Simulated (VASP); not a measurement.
A run of VASP 6.6.1 is set up as follows.

INCAR

```
SYSTEM = MgSi2N2
PREC = Accurate
ENCUT = 600
EDIFF = 1E-6
ISMEAR = 0
SIGMA = 0.1
LREAL = .False.
LASPH = .True.
NELM = 120
ALGO = Normal
ISIF = 2
LWAVE = .False.
LCHARG = .True.
GGA = PE
LELF = .True.
LVHAR = .True.
NBANDS = 22
GGA_COMPAT = .False.
```

The input KPOINTS:

```
regular mesh
0
Gamma
  6 6 4
  0 0 0
```

File POSCAR:

```
MgSi2N2
1.0
    4.3112343680      0.0000000000      0.0000000000
   -2.1556171840      3.7336384844      0.0000000000
    0.0000000000      0.0000000000      3.6508700920
Mg Si N
1 2 2
Direct
    0.0000000000      0.0000000000      0.0000000000
    0.3333333333      0.6666666667      0.5000000000
    0.6666666667      0.3333333333      0.5000000000
    0.3333333333      0.6666666667      0.0000000000
    0.6666666667      0.3333333333      0.0000000000
```

Potentials or basis: VASP PAW PBE potentials, release 64 (Mg_sv, Si, N).

Command:

```sh
$ cat potpaw_PBE.64/Mg_sv/POTCAR potpaw_PBE.64/Si/POTCAR potpaw_PBE.64/N/POTCAR > POTCAR
$ mpirun -np 1 vasp_std > vasp.out
```

Question: What does it give for the band gap on the k mesh?

Answer: Zero (band 14 reaches 9.01 eV, above the bottom of band 15 at 6.38 eV).

Question: Predict the pressure.

Answer: -0.2 GPa.

Stress tensor (GPa, compression positive):
```
-0.27  0.00  0.00
 0.00 -0.27  0.00
 0.00  0.00 -0.17
```

Caveat: the k points lie up to 0.43 Å⁻¹ apart; the cutoff is under 1.25 times the usual one of these potentials, so pressure, stress and relaxed cells hold a basis-set (Pulay) error.

A second look at the settings:

A setting needs another look in the VASP run above. ENCUT = 600 eV leaves little margin over the default cutoff (ENMAX) of the Mg_sv potential. An incomplete basis shows most in the stress, where it acts as a false pressure (Pulay stress), and so also in a relaxed cell. The usual choice for stresses is about 1.3 times the largest ENMAX.

The run was repeated with this line in the INCAR, all else as before:

```
ENCUT = 650
```

|  | first run | second run |
| --- | --- | --- |
| pressure (GPa) | -0.23 | -0.35 |

Here the changes are small in absolute terms, which could only be known by checking.

Both runs used VASP 6.6.1, the later one in a build with local bug fixes that don't change this comparison. The second took 18 s on one core of an Intel Xeon 6975P-C, on a shared host.
